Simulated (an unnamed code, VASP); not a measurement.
# Cross-check of CsH between VASP and the unnamed code, part 2 of 2

Wanted: the spread between two codes on one cell, functional and k mesh. The cell is taken from a series of VASP runs on this material, whose earlier steps may have relaxed, scaled or displaced it; both programs get it as it stands.

VASP 6.6.1 and the unnamed code.

So far. Step 3 (unnamed code: single point, LDA): The run ends at a pressure of -1.94 GPa. Step 5 (VASP: single point, LDA, spin-orbit coupling): The run ends at a pressure of -1.99 GPa.

## Step 6: unnamed code: single point, LDA, spin-orbit coupling

Level of this step: the unnamed code beside VASP: Kohn-Sham DFT, plane waves, LDA, spin-orbit coupling (unnamed code).

The same cell, functional (in two slightly different forms), mesh and smearing now go to the unnamed code, which takes its cutoff from its data sets.

The cell is taken from a series of VASP runs on this material, whose earlier steps may have relaxed, scaled or displaced it; both programs get it as it stands.

Input file input.yaml:

```yaml
crystal:
  lattice:
    - [3.818409, 0.0, 0.0]
    - [0.0, 3.818409, 0.0]
    - [0.0, 0.0, 3.818409]
  atoms:
    - { symbol: Cs, position: [0.0, 0.0, 0.0] }
    - { symbol: H, position: [0.5, 0.5, 0.5] }
hamiltonian:
  xc: lda
  pseudopotentials: { kind: paw_fr }
magnetization:
  noncollinear: true
  spin_orbit: true
kpoints:
  mp_grid: { grid: [8, 8, 8] }
scf:
  occupations: { method: gaussian, width: 0.02 }
  n_extra_bands: 8
output:
  forces: true
  stress: true
  eigenvalues: true
```

Command:

```bash
$ dft run input.yaml --threads 2 --pin off --max-ram 4608MiB --backend cpu --events-out ev --progress --plain --runs-dir out
```

Numbers of over 12 decimals in the logs are rounded to 6 here.

What it wrote:

```text
[...]
non-collinear run that drives no moment, with spin-orbit: no starting moment large enough to seed its density (crystal.atoms[].spin), no starting occupations that ask for one, no magnetisation constraint and no magnetic field, so the semilocal B_xc is pinned to zero
Crystal: 2 atoms, lattice volume = 55.673 Å³
Basis set: ecut = 420 eV, 1045 PW (Γ)
[...]
k-point 0: bands = [... 6 lower, -3.1471, -3.1471, 2.0993, 2.0993, 7.3170, 7.3170, 7.3170, 7.3170, ... 4 higher]
  k-point 1: bands = [... 6 lower, -3.1221, -3.1221, 2.3519, 2.3519, 7.4104, 7.4104, 7.6264, 7.6264, ... 4 higher]
  k-point 2: bands = [... 6 lower, -3.0605, -3.0605, 2.9354, 2.9354, 7.6623, 7.6623, 7.7428, 7.7428, ... 4 higher]
  k-point 34: bands = [... 6 lower, -4.2217, -4.2217, 4.2097, 4.2097, 6.6859, 6.6859, 6.6859, 6.6859, ... 4 higher]
[key lines of the parts left out:]
SCF converged after 7 iterations
Magnetization: |M| = 0.0000 μB,  M = (+0.0000, +0.0000, +0.0000) μB
Free energy (F): -5525.008797 eV
Fermi energy:    5.361186 eV
P = ⅓ Tr σ = -1.9449 GPa (-19.449 kbar)
```

Run time: 3.3 s. Hardware: 2 threads of Arm Neoverse V2, shared host; peak memory 0.4 GiB.

The run ends at a pressure of -1.94 GPa.

## Step 7: Comparison

What differs besides the data sets and the points named for the pairs above, as far as they apply: spin-orbit coupling enters by fully relativistic files in the unnamed code and inside the spheres in VASP. Total energies have different zeros and are not compared.

Both answers:

| quantity | unnamed code | VASP | difference |
| --- | --- | --- | --- |
| pressure (GPa) | -1.94 | -1.99 | +0.05 |
| gap on the k mesh (eV) | 2.303 | 2.265 | +0.038 |

A gap on the mesh is an upper bound, since the band edges may lie between its points. The unnamed code's pressure holds a Pulay correction of 0.03 GPa; VASP's holds none.

## Step 8: VASP: band structure, LDA

Levels along a path test the potential and the projectors away from the mesh points. The cell compared in this pair holds 56.51 Å³, against 55.67 Å³ for the pair before.

Input file INCAR:

```
SYSTEM = CsH
PREC = Accurate
ENCUT = 400
EDIFF = 1E-06
NELM = 100
ISMEAR = 0
SIGMA = 0.02
LREAL = .FALSE.
ALGO = Normal
GGA = CA
NBANDS = 17
LORBIT = 11
LWAVE = .FALSE.
LCHARG = .FALSE.
KPAR = 4
ISIF = 2
```

Input file POSCAR:

```
CsH
1.0
    3.8375010450      0.0000000000      0.0000000000
    0.0000000000      3.8375010450      0.0000000000
    0.0000000000      0.0000000000      3.8375010450
Cs H
1 1
Direct
    0.0000000000      0.0000000000      0.0000000000
    0.5000000000      0.5000000000      0.5000000000
```

Input file KPOINTS:

```
Automatic mesh
0
Gamma
8 8 8
0 0 0
```

Input file KPOINTS_OPT:

```
Line mode
16
Line-mode
Reciprocal
  0.00000000   0.00000000   0.00000000 GAMMA
  0.00000000   0.50000000   0.00000000 X

  0.00000000   0.50000000   0.00000000 X
  0.50000000   0.50000000   0.00000000 M

  0.50000000   0.50000000   0.00000000 M
  0.00000000   0.00000000   0.00000000 GAMMA

  0.00000000   0.00000000   0.00000000 GAMMA
  0.50000000   0.50000000   0.50000000 R

  0.50000000   0.50000000   0.50000000 R
  0.00000000   0.50000000   0.00000000 X

  0.50000000   0.50000000   0.00000000 M
  0.50000000   0.50000000   0.50000000 R
```

The projector-augmented-wave data sets are Cs_sv and H (LDA family, release 64).

Command:

```bash
$ mpirun -np 4 vasp_std
```

What it wrote:

```text
[... set-up lines as in an earlier step ...]
 entering main loop
       N       E                     dE             d eps       ncg     rms          rms(c)
DAV:   1     0.322886719607E+02    0.32289E+02   -0.36259E+03  1190   0.413E+02
DAV:   2    -0.346417195467E+01   -0.35753E+02   -0.33944E+02  1609   0.847E+01
DAV:   3    -0.557630092313E+01   -0.21121E+01   -0.21066E+01  1408   0.199E+01
DAV:   4    -0.558627080890E+01   -0.99699E-02   -0.99694E-02  1453   0.157E+00
[...]
DAV:  11    -0.489358412198E+01   -0.18944E-05   -0.96468E-06  1311   0.756E-03    0.547E-03
DAV:  12    -0.489358262121E+01    0.15008E-05   -0.29864E-06  1296   0.444E-03    0.263E-03
DAV:  13    -0.489358266939E+01   -0.48174E-07   -0.23344E-07   702   0.170E-03
   1 F= -.48935827E+01 E0= -.48935827E+01  d E =-.693710E-29
 Start KPOINTS_OPT (optional k-point list driver)
k-point batch [1-35\96]
       N       E                     dE             ncg
DAV:   1    -0.165626701324E+04   -0.85623E+04     1190
DAV:   2    -0.306172213728E+04   -0.14055E+04     1660
DAV:   3    -0.313982729785E+04   -0.78105E+02     1369
DAV:   4    -0.314021425622E+04   -0.38696E+00     1486
DAV:   5    -0.314021554007E+04   -0.12839E-02     1353
DAV:   6    -0.314021554741E+04   -0.73397E-05     1499
DAV:   7    -0.314021554747E+04   -0.61347E-07     1032
[...]
k-point batch [71-96\96]
       N       E                     dE             ncg
DAV:   1     0.180242310262E+04   -0.90963E+04      884
DAV:   2     0.908038309307E+03   -0.89438E+03     1243
DAV:   3     0.862744862119E+03   -0.45293E+02     1079
DAV:   4     0.862530724321E+03   -0.21414E+00     1012
DAV:   5     0.862530016826E+03   -0.70750E-03     1045
DAV:   6     0.862530013089E+03   -0.37367E-05     1023
DAV:   7     0.862530013057E+03   -0.31341E-07      823
```

From OUTCAR (step 8):

```text
  Total       -0.7454401     -0.7454401     -0.7454401      0.0000000      0.0000000     -0.0000000
  in kB      -21.1338095    -21.1338095    -21.1338095      0.0000000      0.0000000     -0.0000000
  external PRESSURE =     -21.1338095 kB  Pullay stress =       0.0000000 kB

 POSITION                                       TOTAL-FORCE (eV/Angst)
 -----------------------------------------------------------------------------------
      0.00000      0.00000      0.00000         0.000000      0.000000      0.000000
      1.91875      1.91875      1.91875         0.000000      0.000000      0.000000
 -----------------------------------------------------------------------------------
    total drift:                               -0.000000      0.000000      0.000000

  FREE ENERGIE OF THE ION-ELECTRON SYSTEM (eV)
  ---------------------------------------------------
  free  energy   TOTEN  =        -4.8935826694 eV

  energy  without entropy=       -4.8935826694  energy(sigma->0) =       -4.89358267

[... 3 further parts left out ...]
[key lines of the parts left out:]
E-fermi :   0.7669
```

The run ends at a pressure of -2.11 GPa.

## Step 9: unnamed code: band structure, LDA

The same cell, functional (in two slightly different forms), mesh and smearing now go to the unnamed code, which takes its cutoff from its data sets.

The cell is taken from a series of VASP runs on this material, whose earlier steps may have relaxed, scaled or displaced it; both programs get it as it stands.

Input file input.yaml:

```yaml
crystal:
  lattice:
    - [3.837501045, 0.0, 0.0]
    - [0.0, 3.837501045, 0.0]
    - [0.0, 0.0, 3.837501045]
  atoms:
    - { symbol: Cs, position: [0.0, 0.0, 0.0] }
    - { symbol: H, position: [0.5, 0.5, 0.5] }
hamiltonian:
  xc: lda
  pseudopotentials: { kind: paw }
kpoints:
  mp_grid: { grid: [8, 8, 8] }
  band_path:
    path:
      - [0.0, 0.0, 0.0]
      - [0.0, 0.1, 0.0]
      - [0.0, 0.2, 0.0]
      - [0.0, 0.3, 0.0]
      - [0.0, 0.43333, 0.0]
      - [0.0, 0.5, 0.0]
      - [0.1, 0.5, 0.0]
      - [0.2, 0.5, 0.0]
      - [0.33333, 0.5, 0.0]
      - [0.43333, 0.5, 0.0]
      - [0.5, 0.5, 0.0]
      - [0.36667, 0.36667, 0.0]
      - [0.26667, 0.26667, 0.0]
      - [0.16667, 0.16667, 0.0]
      - [0.06667, 0.06667, 0.0]
      - [0.03333, 0.03333, 0.03333]
      - [0.13333, 0.13333, 0.13333]
      - [0.23333, 0.23333, 0.23333]
      - [0.33333, 0.33333, 0.33333]
      - [0.46667, 0.46667, 0.46667]
      - [0.5, 0.5, 0.5]
      - [0.46667, 0.5, 0.46667]
      - [0.36667, 0.5, 0.36667]
      - [0.23333, 0.5, 0.23333]
      - [0.13333, 0.5, 0.13333]
      - [0.03333, 0.5, 0.03333]
      - [0.5, 0.5, 0.03333]
      - [0.5, 0.5, 0.16667]
      - [0.5, 0.5, 0.26667]
      - [0.5, 0.5, 0.36667]
      - [0.5, 0.5, 0.5]
    npoints: 1
scf:
  occupations: { method: gaussian, width: 0.02 }
  n_extra_bands: 7
output:
  forces: true
  stress: true
  eigenvalues: true
  write_density: true
  write_potential: true
  elf: true
  volumetric_format: npy
```

Command:

```bash
$ dft run input.yaml --threads 2 --pin off --max-ram 4608MiB --backend cpu --events-out ev --progress --plain --runs-dir out
```

What it wrote:

```text
[...]
Crystal: 2 atoms, lattice volume = 56.513 Å³
Basis set: ecut = 420 eV, 1141 PW (Γ)
Bands: 12, of which v1, the nominal top of the filled ones, is band 5 counted from 1 (4 counted from 0)
Symmetry: 48 space group operations
[...]
k-points: 35 of 512
[...]
k-point 0: bands = [... 1 lower, -3.8409, -3.8409, -3.8409, 2.0009, 7.2060, 7.2060, 10.9619, 13.3910, ... 3 higher]
  k-point 1: bands = [... 1 lower, -4.1084, -3.8189, -3.8189, 2.2463, 7.2981, 7.5051, 10.5067, 12.1543, ... 3 higher]
  k-point 2: bands = [... 1 lower, -4.6741, -3.7650, -3.7650, 2.8188, 7.5465, 7.5979, 10.6276, 11.0020, ... 3 higher]
  k-point 34: bands = [... 1 lower, -4.8126, -4.8126, -4.8126, 4.1055, 6.5986, 6.5986, 6.5986, 14.7293, ... 3 higher]
[key lines of the parts left out:]
SCF converged after 6 iterations
Free energy (F): -5520.895756 eV
Fermi energy:    5.237968 eV
P = ⅓ Tr σ = -2.0669 GPa (-20.669 kbar)
```

Wall time 1.6 s (2 threads); peak memory 0.29 GiB; 2.5 s of CPU time.

## Step 10: Differences

Compared:

| quantity | unnamed code | VASP | difference |
| --- | --- | --- | --- |
| pressure (GPa) | -2.07 | -2.11 | +0.05 |
| gap over the path points (eV) | 2.265 | 2.236 | +0.030 |

Levels at points of the path, from each program's valence-band top (eV; 4 filled, then empty):

| k (reciprocal lattice) | unnamed code | VASP |
| --- | --- | --- |
| 0.000 0.000 0.000 | -7.95 -7.95 -7.95 -2.10 3.10 3.10 6.86 | -7.97 -7.97 -7.97 -2.13 3.05 3.05 6.84 |
| 0.000 0.100 0.000 | -8.12 -7.93 -7.93 -1.94 3.16 3.31 6.53 | -8.15 -7.96 -7.96 -1.97 3.11 3.26 6.54 |
| 0.000 0.200 0.000 | -8.54 -7.89 -7.89 -1.54 3.33 3.59 6.25 | -8.57 -7.92 -7.92 -1.56 3.28 3.54 6.32 |
| 0.000 0.300 0.000 | -9.00 -7.85 -7.85 -1.02 3.23 3.56 6.54 | -9.03 -7.87 -7.87 -1.05 3.20 3.52 6.51 |
| 0.000 0.433 0.000 | -9.40 -7.80 -7.80 -0.40 2.42 3.84 5.95 | -9.43 -7.83 -7.83 -0.41 2.39 3.79 5.90 |
| 0.000 0.500 0.000 | -9.45 -7.79 -7.79 -0.28 2.27 3.89 5.88 | -9.49 -7.82 -7.82 -0.30 2.24 3.84 5.83 |
| 0.100 0.500 0.000 | -9.43 -7.94 -7.78 -0.37 2.50 4.10 5.63 | -9.46 -7.97 -7.81 -0.39 2.47 4.05 5.62 |
| 0.200 0.500 0.000 | -9.35 -8.31 -7.74 -0.61 2.99 4.77 5.34 | -9.38 -8.34 -7.77 -0.63 2.96 4.74 5.35 |
| 0.333 0.500 0.000 | -9.23 -8.85 -7.69 -1.02 3.65 5.41 6.03 | -9.26 -8.88 -7.71 -1.05 3.62 5.43 6.02 |
| 0.433 0.500 0.000 | -9.16 -9.09 -7.66 -1.24 4.01 5.83 6.36 | -9.19 -9.12 -7.69 -1.27 3.97 5.84 6.42 |

Among the levels compared at these points, filled levels agree within 37 meV and empty ones within 86 meV. The unnamed code's pressure holds a Pulay correction of 0.03 GPa; VASP's holds none.

## Step 11: Other set-ups

Further runs change the set-up of one program: the unnamed code's method, potentials or start, or VASP's data sets, cutoff or form of LDA. The table gives the unnamed code less VASP for each quantity, since a change that brings one quantity closer may part another.

| run | pressure (GPa) | gap over the path points (eV) |
| --- | --- | --- |
| as above | 0.046 | 0.030 |
| unnamed code's all-electron LAPW method | 0.047 | 0.029 |

The further unnamed-code run took 3.7 s on 2 threads of Arm Neoverse V2, shared host.

## Step 12: Summary of results

| Quantity | Value |
| --- | --- |
| difference in gap on the k mesh (single point, LDA) | 0.031 eV |
| difference in gap on the k mesh (single point, LDA, spin-orbit coupling) | 0.038 eV |
| difference in gap over the path points (band structure, LDA) | 0.030 eV |

**Reading.** The difference in gap on the k mesh is 0.038 eV (single point, LDA, spin-orbit coupling), within the 0.08 eV picked in this series as the mark of a large difference. For band structure, LDA, no further run moves any of the tabulated differences by more than a quarter of its size. 2 further runs of this series are not shown here. How closely two codes agree says nothing of how well the functional describes the real material.

[Lines on the potential files, build, host, timing and source positions are cut from VASP's logs without a mark.]

[Logs are printed without paths, hosts, clocks, repeated set-up lines and the standing remarks that a program may print on its own settings, such as how far it seeks lower states.]

[Hosts, paths, dates, database ids (printed as entryN), source tags and the programs' standing remarks are cut or masked in the printed files.]
